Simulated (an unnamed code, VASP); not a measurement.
# LiPS3 in two plane-wave programs, part 2 of 2

Wanted: the spread between two codes on one cell, functional and k mesh. The cell is taken from a series of runs on this material, whose earlier steps may have relaxed, scaled, displaced or heated it; both programs get it as it stands.

VASP 6.6.1 and the unnamed code.

So far: Starting point; the unnamed code: G0W0 gap, PBE.

### Step 3. VASP: G0W0 gap, PBE

Level of this step: G0W0 on PBE; plane waves and PAW (Li_sv_GW, P_GW, S_GW) (VASP).

The same cell, functional and mesh now go to VASP, with its own data sets.

Lines of VASP's logs that name or quote its potential files are left out.

The run reads the wave functions of an earlier VASP run, which isn't shown here.

INCAR

```
SYSTEM = LiPS3
PREC = Accurate
ENCUT = 460
ISMEAR = 0
SIGMA = 0.01
LREAL = .FALSE.
GGA = PE
NBANDS = 803
ALGO = EVGW0
NELMGW = 1
ENCUTGW = 140
NOMEGA = 64
PRECFOCK = Fast
NBANDSGW = 34
LWAVE = .FALSE.
LCHARG = .FALSE.
```

POSCAR

```
LiPS3
1.0
    5.3910660000     -3.3983950000      0.0000000000
    5.3910660000      3.3983950000      0.0000000000
   -3.6819158750      0.0000000000      5.1482160926
Li P S
2 2 6
Direct
    0.7616267722      0.2383732278      0.0000000000
    0.2383732278      0.7616267722      0.0000000000
    0.1572547007      0.1572547007      0.5842912633
    0.8427452993      0.8427452993      0.4157087367
    0.2308999754      0.7691000246      0.5000000000
    0.7691000246      0.2308999754      0.5000000000
    0.2053790632      0.2053790632      0.3207477991
    0.7946209368      0.7946209368      0.6792522009
    0.3272293085      0.3272293085      0.9588917328
    0.6727706915      0.6727706915      0.0411082672
```

KPOINTS

```
Automatic mesh
0
Gamma
2 2 2
0 0 0
```

PAW data sets: Li_sv_GW, P_GW and S_GW (PBE family, release 64).

Launch:

```console
> export OMP_NUM_THREADS=3
> mpirun -np 1 vasp_std
```

Numbers of over 12 decimals in the logs are rounded to 6 here.

Output:

```text
[banner, memory and clock lines left out]
running    1 mpi-ranks, on    1 nodes
 distrk:  each k-point on    1 cores,    1 groups
 distr:  one band on    1 cores,    1 groups
 Offloading initialized ...    1 GPUs detected
 POSCAR found type information on POSCAR LiP S
 POSCAR found :  3 types and      10 ions
|                                                                             |
|           W    W    AA    RRRRR   N    N  II  N    N   GGGG   !!!           |
|           W    W   A  A   R    R  NN   N  II  NN   N  G    G  !!!           |
|           W    W  A    A  R    R  N N  N  II  N N  N  G       !!!           |
|           W WW W  AAAAAA  RRRRR   N  N N  II  N  N N  G  GGG   !            |
|           WW  WW  A    A  R   R   N   NN  II  N   NN  G    G                |
|           W    W  A    A  R    R  N    N  II  N    N   GGGG   !!!           |
|                                                                             |
|     The default for ENCUTGWSOFT is different in this version of VASP.       |
|     please manually set ENCUTGWSOFT =140 in the INCAR file.                 |
|                                                                             |

 LDA part: xc-table for (Slater+PW92), standard interpolation
 found WAVECAR, reading the header
 POSCAR, INCAR and KPOINTS ok, starting setup
 FFT: planning ... GRIDC
 FFT: planning ... GRID_SOFT
 FFT: planning ... GRID
 reading WAVECAR
 the WAVECAR file was read successfully
 initial charge from wavefunction

 The Fermi energy was updated, please check that it is located mid-gap
 values below the HOMO (VB) or above the LUMO (CB) will cause erroneous energies
 E-fermi :   4.4717

 calculate exact exchange contribution
 the WAVEDER file was read successfully
energies w=
    0.000    0.000    0.722    0.000    1.442    0.000    2.159    0.000
    2.872    0.000    3.578    0.000    4.278    0.000    4.970    0.000
    5.653    0.000    6.327    0.000    6.992    0.000    7.648    0.000
    8.295    0.000    8.934    0.000    9.564    0.000   10.187    0.000
   10.803    0.000   11.414    0.000   12.020    0.000   12.622    0.000
   13.222    0.000   13.821    0.000   14.419    0.000   15.019    0.000
   15.622    0.000   16.228    0.000   16.841    0.000   17.461    0.000
   18.090    0.000   18.731    0.000   19.385    0.000   20.055    0.000
   20.742    0.000   21.451    0.000   22.184    0.000   22.944    0.000
   23.735    0.000   24.562    0.000   25.430    0.000   26.344    0.000
   27.310    0.000   28.336    0.000   29.431    0.000   30.605    0.000
   31.870    0.000   33.240    0.000   34.733    0.000   36.370    0.000
   38.176    0.000   40.182    0.000   42.429    0.000   44.967    0.000
   47.859    0.000   51.189    0.000   55.070    0.000   59.652    0.000
   65.148    0.000   71.861    0.000   80.244    0.000   91.003    0.000
  105.299    0.000  125.194    0.000  154.730    0.000  203.046    0.000
 responsefunction array rank=     714
 LDA part: xc-table for (Slater+PW92), standard interpolation

 allocating  64 responsefunctions rank=   714
 shmem allocating  64 responsefunctions rank=   714
 response function shared by NCSHMEM nodes    1
 Doing            64  frequencies on each core in blocks of            64
NQ=   1    0.0000    0.0000    0.0000,
|.........|.........|.........|.........|.........|.........|.........|.........
 performed        650000 updates of chi_q(r,r)
 total number of BLAS operations       2573.27 Gflops
NQ=   2    0.5000    0.0000    0.0000,
|.........|.........|.........|.........|.........|.........|.........|.........
 performed       1410000 updates of chi_q(r,r)
 total number of BLAS operations       5621.21 Gflops
NQ=   3    0.5000    0.5000    0.0000,
|.........|.........|.........|.........|.........|.........|.........|.........
 performed       2060000 updates of chi_q(r,r)
 total number of BLAS operations       8260.79 Gflops
NQ=   4    0.0000    0.0000    0.5000,
|.........|.........|.........|.........|.........|.........|.........|.........
 performed       2710000 updates of chi_q(r,r)
 total number of BLAS operations      10915.22 Gflops
NQ=   5    0.5000    0.0000    0.5000,
|.........|.........|.........|.........|.........|.........|.........|.........
 performed       3470000 updates of chi_q(r,r)
 total number of BLAS operations      13963.17 Gflops
NQ=   6    0.5000    0.5000    0.5000,
|.........|.........|.........|.........|.........|.........|.........|.........
 performed       4120000 updates of chi_q(r,r)
 total number of BLAS operations      16587.94 Gflops
 resolving degeneracies of screened two electron integrals

 calculate QP shifts <psi_nk| G(iteration)W_0 |psi_nk>: iteration 1
 entering main loop
```

OUTCAR, selected parts (step 3):

```text
ion  position               nearest neighbor table
   1  0.762  0.238  0.000-
   2  0.238  0.762  0.000-
   3  0.157  0.157  0.584-   9 1.98   7 2.01   5 2.14   6 2.14
   4  0.843  0.843  0.416-  10 1.98   8 2.01   5 2.14   6 2.14
   5  0.231  0.769  0.500-   3 2.14   4 2.14
   6  0.769  0.231  0.500-   3 2.14   4 2.14
   7  0.205  0.205  0.321-   3 2.01
   8  0.795  0.795  0.679-   4 2.01
   9  0.327  0.327  0.959-   3 1.98
  10  0.673  0.673  0.041-   4 1.98

  LATTYP: Found a base centered monoclinic cell.
 ALAT       =    10.7821320000
 B/A-ratio  =     0.6303753284
 C/A-ratio  =     0.5870218432
 COS(beta)  =    -0.5817212858

 Subroutine GETGRP returns: Found  4 space group operations
 (whereof  4 operations were pure point group operations)

The static configuration has the point symmetry C_2h.

 Found      6 irreducible k-points:

   k-points           NKPTS =      6   k-points in BZ     NKDIM =      8   number of bands    NBANDS=    803

   dimension x,y,z NGX =    48 NGY =   48 NGZ =   48
   dimension x,y,z NGXF=    96 NGYF=   96 NGZF=   96

   ENCUT  =  460.0 eV  33.81 Ry    5.81 a.u.  11.14 11.14 11.07*2*pi/ulx,y,z

   NELECT =      52.0000    total number of electrons

  energy-cutoff  :      460.00
  volume of cell :      188.64
      direct lattice vectors                 reciprocal lattice vectors
     5.391066000 -3.398395000  0.000000000     0.092746036 -0.147128277  0.066330374
     5.391066000  3.398395000  0.000000000     0.092746036  0.147128277  0.066330374
    -3.681915875  0.000000000  5.148216093    -0.000000000  0.000000000  0.194242041

 k-points in reciprocal lattice and weights: Automatic mesh
   0.00000000  0.00000000  0.00000000       0.125
   0.50000000  0.00000000  0.00000000       0.250
   0.50000000  0.50000000  0.00000000       0.125
   0.00000000  0.00000000  0.50000000       0.125
   0.50000000  0.00000000  0.50000000       0.250
   0.50000000  0.50000000  0.50000000       0.125

 E-fermi :   4.4717

 QP shifts <psi_nk| G(iteration)W_0 |psi_nk>: iteration 1
 for sc-GW calculations column KS-energies equals QP-energies in previous step
 and V_xc(KS)=  KS-energies - (<T + V_ion + V_H > + <T+V_H+V_ion>^1  + <V_x>^1)
 k-point   1 :       0.0000    0.0000    0.0000
  band No.  KS-energies  QP-energies   sigma(KS)   V_xc(KS)     V^pw_x(r,r')   Z            occupation Imag(sigma)
    ...
     23       2.5936       1.8035     -13.7681     -12.7021     -15.6249       0.7412       2.0000       0.1673
     24       3.1817       2.3970     -14.4728     -13.4198     -16.1803       0.7452       2.0000       0.1482
     25       3.1925       2.4163     -14.3776     -13.3364     -16.0349       0.7455       2.0000       0.1453
     26       3.6261       2.8001     -14.5099     -13.4024     -16.3661       0.7458       2.0000       0.1484
     27       5.7827       6.2606     -12.0357     -12.6751      -8.1009       0.7474       0.0000      -0.1740
     28       6.1509       6.6000     -11.2656     -11.8580      -7.2844       0.7582       0.0000      -0.1666
     29       6.5871       7.2096     -11.8994     -12.7263      -7.5681       0.7529       0.0000      -0.1843
     30       7.2617       7.7479     -10.4876     -11.1238      -6.2391       0.7643       0.0000      -0.1836
    ...

 k-point   2 :       0.5000    0.0000    0.0000
  band No.  KS-energies  QP-energies   sigma(KS)   V_xc(KS)     V^pw_x(r,r')   Z            occupation Imag(sigma)
    ...
     23       2.5091       1.6371     -14.0425     -12.8621     -16.0909       0.7387       2.0000       0.1788
     24       2.7349       1.8634     -13.9219     -12.7441     -15.9627       0.7400       2.0000       0.1735
     25       2.9734       2.1181     -14.1338     -12.9820     -16.0346       0.7426       2.0000       0.1633
     26       3.0081       2.1929     -14.2038     -13.1064     -16.0627       0.7429       2.0000       0.1576
     27       5.4891       5.9888     -11.3363     -11.9985      -7.2891       0.7546       0.0000      -0.1698
     28       6.4633       6.9171     -11.0476     -11.6469      -7.0249       0.7572       0.0000      -0.1772
     29       6.6863       7.2773     -11.6482     -12.4334      -7.3783       0.7526       0.0000      -0.1849
     30       7.2501       7.6919     -10.2937     -10.8759      -5.9538       0.7589       0.0000      -0.1993
    ...

 k-point   3 :       0.5000    0.5000    0.0000
  band No.  KS-energies  QP-energies   sigma(KS)   V_xc(KS)     V^pw_x(r,r')   Z            occupation Imag(sigma)
    ...
     23       2.1929       1.2937     -13.5371     -12.3138     -15.6828       0.7351       2.0000       0.1962
     24       2.3491       1.4650     -13.7923     -12.5940     -15.8778       0.7378       2.0000       0.1856
     25       2.9623       2.1449     -14.1972     -13.0923     -16.0817       0.7398       2.0000       0.1608
     26       3.2957       2.4419     -14.2554     -13.1079     -16.1659       0.7440       2.0000       0.1573
     27       6.1790       6.6526     -11.6935     -12.3244      -7.7486       0.7507       0.0000      -0.1781
     28       6.6873       7.2867     -11.3402     -12.1354      -6.9983       0.7538       0.0000      -0.1860
     29       6.8596       7.3078     -11.2268     -11.8202      -7.0860       0.7552       0.0000      -0.1855
     30       7.5978       8.1420     -10.9953     -11.7139      -6.5506       0.7572       0.0000      -0.1972
    ...

 k-point   4 :       0.0000    0.0000    0.5000
  band No.  KS-energies  QP-energies   sigma(KS)   V_xc(KS)     V^pw_x(r,r')   Z            occupation Imag(sigma)
    ...
     23       2.6787       1.8067     -13.9674     -12.7833     -16.0242       0.7364       2.0000       0.1779
     24       2.6787       1.8067     -13.9674     -12.7833     -16.0242       0.7364       2.0000       0.1779
     25       2.8175       1.9840     -13.9905     -12.8672     -15.9483       0.7419       2.0000       0.1664
     26       2.9297       2.1065     -14.1625     -13.0534     -16.0267       0.7422       2.0000       0.1604
     27       5.3174       5.8242     -11.5826     -12.2567      -7.5751       0.7518       0.0000      -0.1687
     28       6.1790       6.6097     -10.3399     -10.9010      -6.3189       0.7676       0.0000      -0.1663
     29       6.2431       6.6992     -11.1185     -11.7210      -7.0636       0.7570       0.0000      -0.1720
     30       7.2734       7.7460     -10.5870     -11.2045      -6.2836       0.7653       0.0000      -0.1839
    ...

[... 2 further parts left out ...]
```

### Step 4. Differences

Known differences besides the potentials themselves: fixed occupations in the unnamed code, narrow Gaussian smearing in VASP; the cutoff is 420 eV in the unnamed code and 460 eV in VASP; VASP leaves aspherical gradient terms in its spheres out (LASPH is not set), the unnamed code keeps them; the unnamed code integrates over frequency by contour deformation, VASP on a grid of NOMEGA points; the unnamed code's G0W0 levels solve the quasiparticle equation, VASP's are linearised. Total energies have different zeros and are not compared.

Compared:

```tsv
quantity	unnamed code	VASP	difference
G0W0 gap on the mesh (eV)	2.98	3.02	-0.05
Kohn-Sham gap under it (eV)	1.70	1.69	+0.01
```

### Step 5. Results

```json
{"difference in G0W0 gap on the mesh (G0W0 gap, PBE)": "-0.047 eV"}
```

What this shows: The difference in G0W0 gap on the mesh is -0.047 eV (G0W0 gap, PBE). Such differences can come from data sets, numerical settings and the points named under the comparisons, not from the functional's error against experiment.

### A fault in the set-up: too few frequencies

One setting of VASP's run of step 3 needs a second look, although the log doesn't warn of it: the frequency grid. The input set NOMEGA = 64 and nothing else about the grid, which reaches 203 eV with a spacing of 0.62 eV near 10 eV. Unless CSHIFT is set, fewer frequencies also mean a wider broadening of the response, and a wide broadening shifts the quasiparticle levels.

The rerun takes more frequencies, sets the end of the grid's dense part (OMEGAMAX), and fixes CSHIFT so that grid and broadening can be tested one at a time. After a fresh ground state and empty bands, the GW step runs with these changes:

```diff
-NOMEGA = 64
+NOMEGA = 384
+MAXMEM = 1400
+OMEGAMAX = 30
+CSHIFT = 0.2
```

MAXMEM only caps each rank's memory. Started by `mpirun -np 11 vasp_std`, it gives these band edges in OUTCAR:

```text
 k-point   1 :       0.0000    0.0000    0.0000
  band No.  KS-energies  QP-energies   sigma(KS)   V_xc(KS)     V^pw_x(r,r')   Z            occupation Imag(sigma)
    ...
     26       3.6261       2.8241     -14.4832     -13.4024     -16.3661       0.7421       2.0000       0.0245
    ...
 k-point   4 :       0.0000    0.0000    0.5000
  band No.  KS-energies  QP-energies   sigma(KS)   V_xc(KS)     V^pw_x(r,r')   Z            occupation Imag(sigma)
    ...
     27       5.3174       5.7886     -11.6286     -12.2567      -7.5751       0.7502       0.0000      -0.0543
```

One finer run alone wouldn't show convergence, so it is part of a series:

| run | NOMEGA | OMEGAMAX (eV) | CSHIFT (eV) | spacing near 10 eV (eV) | gap (eV) |
| --- | --- | --- | --- | --- | --- |
| first run | 64 | default | default | 0.62 | 3.024 |
| the same again | 64 | default | default | 0.62 | 3.024 |
| test | 192 | 30 | 0.4 | 0.30 | 2.979 |
| test | 192 | 30 | 0.2 | 0.30 | 2.966 |
| rerun | 384 | 30 | 0.2 | 0.15 | 2.964 |

Doubling the grid from 192 to 384 points moves the gap by 2 meV. Halving the broadening from 0.4 to 0.2 eV moves it by 13 meV. That leaves about 0.02 eV of doubt from the frequency integration. The first run was on 1 × NVIDIA H100 80GB HBM3 (shared with other runs) with 1 MPI rank × 3 threads of AMD EPYC 7R13 (Zen 3), shared host. The new runs used another build of VASP 6.6.1, on 11 MPI ranks of AMD EPYC (Zen 4) in a virtual machine, shared host.

The quasiparticle gap on this mesh is 2.96 eV, not 3.02 eV: the first grid put it 0.06 eV (2 %) too high. The GW correction to the starting gap is +1.27 eV in place of +1.33 eV. The smallest direct gap goes from 3.46 to 3.40 eV. Anything else that rests on VASP's first quasiparticle levels still carries the first grid's error. Convergence in the bands, the response cutoff and the k mesh is a separate matter, which this test doesn't settle.

Beside the unnamed code, whose run is unchanged:

| quantity (eV) | unnamed code | VASP, first | VASP, rerun | difference, first | difference, rerun |
| --- | --- | --- | --- | --- | --- |
| G0W0 gap | 2.98 | 3.02 | 2.96 | -0.05 | +0.01 |

The two programs' G0W0 gaps were 0.05 eV apart, and now are 0.01 eV apart. Most of the first difference came from VASP's frequency grid.

[Lines on the potential files, build, host, timing and source positions are cut from VASP's logs without a mark.]

[Logs are printed without paths, hosts, clocks, repeated set-up lines and the standing remarks that a program may print on its own settings, such as how far it seeks lower states.]

[Hosts, paths, dates, database ids (printed as entryN), source tags and the programs' standing remarks are cut or masked in the printed files.]
